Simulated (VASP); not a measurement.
The system is MgBe2S3.

```
Mg Be S
1.0
     2.69877   -4.53234    0.00000
     2.69877    4.53234    0.00000
     0.00000    0.00000    4.18760
Mg Be S
1 2 3
Direct
  0.00000 0.00000 0.00000
  0.50000 0.00000 0.50000
  0.00000 0.50000 0.50000
  0.66109 0.33891 0.00000
  0.33891 0.66109 0.00000
  0.50000 0.50000 0.50000
```

The cell was built from a structure type or drawn by symmetry, and may not be a known phase.

```yaml
Program: VASP 6.6.1
Task: relaxation of cell and atoms
Functional: PBE
Potentials_or_basis: VASP PAW PBE potentials, release 64 (Mg_sv, Be, S)
Cutoff: 600 eV
k_mesh: 4 × 4 × 4
Occupations: gaussian, width 0.1 eV
Spin: no spin polarisation
```

At the start: pressure -5.8 GPa; volume 17.07 Å³/atom.

Problem. Where does the relaxation end?

Solution. Over 30 steps the energy falls by 415.3 meV/atom and the volume is 14.69 Å³/atom (-13.9 %); space group Cmmm (No. 65, to 0.1 Å) before and after.

Step by step:
```
step  energy change (eV)  largest force (eV/Å)  pressure (GPa)  volume (Å³)
   1              0.0000                1.6197           -5.80       102.44
   2             -0.6092                1.2411           -1.84        93.48
   3             -0.7908                0.1924            4.01        85.83
   4             -0.7946                0.3286            3.10        86.82
   5             -0.9082                0.2723            1.13        89.17
   6             -0.9226                0.5562            0.27        90.32
   7             -0.9910                0.6402           -0.59        91.37
   8             -1.2392                0.5941           -2.83        94.30
   9             -1.4763                0.1512           -5.63        99.13
  10             -1.4754                0.0839           -4.98        97.99
  11             -1.4826                0.0085           -5.20        98.38
  12             -1.5019                0.0418           -5.22        98.34
  13             -1.5460                0.2093           -5.29        98.19
  14             -1.5577                0.5050           -5.54        97.73
  15             -1.5657                0.3955           -5.39        97.96
  16             -1.6201                0.3998           -4.99        97.03
  17             -1.7720                0.4302           -3.56        94.24
  18             -1.9771                0.6366            0.31        88.73
  19             -1.7436                1.5499           13.71        77.96
  20             -2.0263                0.8031            2.90        85.97
  21             -2.1227                0.8262            2.55        86.13
  22             -2.2953                0.9770            1.72        86.39
  23             -2.3064                1.0506            1.61        86.39
  24             -2.4016                0.8141            0.07        87.86
  25             -2.4387                0.2628           -3.53        91.64
  26             -2.4684                0.2249           -2.00        89.98
  27             -2.4874                0.1090            0.12        88.30
  28             -2.4875                0.0883            0.00        88.39
  29             -2.4909                0.0406            0.05        88.26
  30             -2.4916                0.0045            0.07        88.15
```

Final structure:
```cif
data_structure
_symmetry_space_group_name_H-M 'P 1'
_symmetry_Int_Tables_number 1
_cell_length_a 6.6773
_cell_length_b 6.6773
_cell_length_c 3.3748
_cell_angle_alpha 90.000
_cell_angle_beta 90.000
_cell_angle_gamma 144.138
_cell_volume 88.15
loop_
_atom_site_label
_atom_site_type_symbol
_atom_site_fract_x
_atom_site_fract_y
_atom_site_fract_z
_atom_site_occupancy
Mg1 Mg 0.00000 0.00000 0.00000 1
Be1 Be 0.50000 0.00000 0.50000 1
Be2 Be 0.00000 0.50000 0.50000 1
S1 S 0.67006 0.32994 0.00000 1
S2 S 0.32994 0.67006 0.00000 1
S3 S 0.50000 0.50000 0.50000 1
```

Caveat: the k points lie up to 0.47 Å⁻¹ apart in the final cell; the cutoff is under 1.25 times the usual one of these potentials, so pressure, stress and relaxed cells hold a basis-set (Pulay) error; a cell axis changed by over 15 % at a fixed basis, so the end point is rough.

Checking the settings:

A setting needs another look in the VASP run above. ENCUT = 600 eV leaves little margin over the default cutoff (ENMAX) of the Mg_sv potential. An incomplete basis shows most in the stress, where it acts as a false pressure (Pulay stress), and so also in a relaxed cell. The usual choice for stresses is about 1.3 times the largest ENMAX.

So the calculation was run again with this line in the INCAR, all else as before:

```
ENCUT = 650
```

|  | first run | second run |
| --- | --- | --- |
| relaxed volume per atom (Å³) | 14.69 | 14.97 |
| relaxed length of the first cell vector (Å) | 6.677 | 6.925 |
| relaxed length of the third cell vector (Å) | 3.375 | 3.314 |

With the change the relaxed volume per atom grows by 0.28 Å³ (1.9 %). As far as this setting goes, the second run's values are the better ones. But the second run ends far from its input cell, whose plane waves it kept, so it should be relaxed again from there. The other settings and the input cell are as before, and weren't tested. The table's cell vectors are those of the input file, which needn't be the axes named or drawn above.

Both runs used VASP 6.6.1, the later one in a build with local bug fixes that don't change this comparison. The second took 14 min on one core of an Intel Xeon 6975P-C, on a shared host.

The calculation was started with:

```sh
cat potpaw_PBE.64/Mg_sv/POTCAR potpaw_PBE.64/Be/POTCAR potpaw_PBE.64/S/POTCAR > POTCAR
mpirun -np 1 vasp_std > vasp.out
```
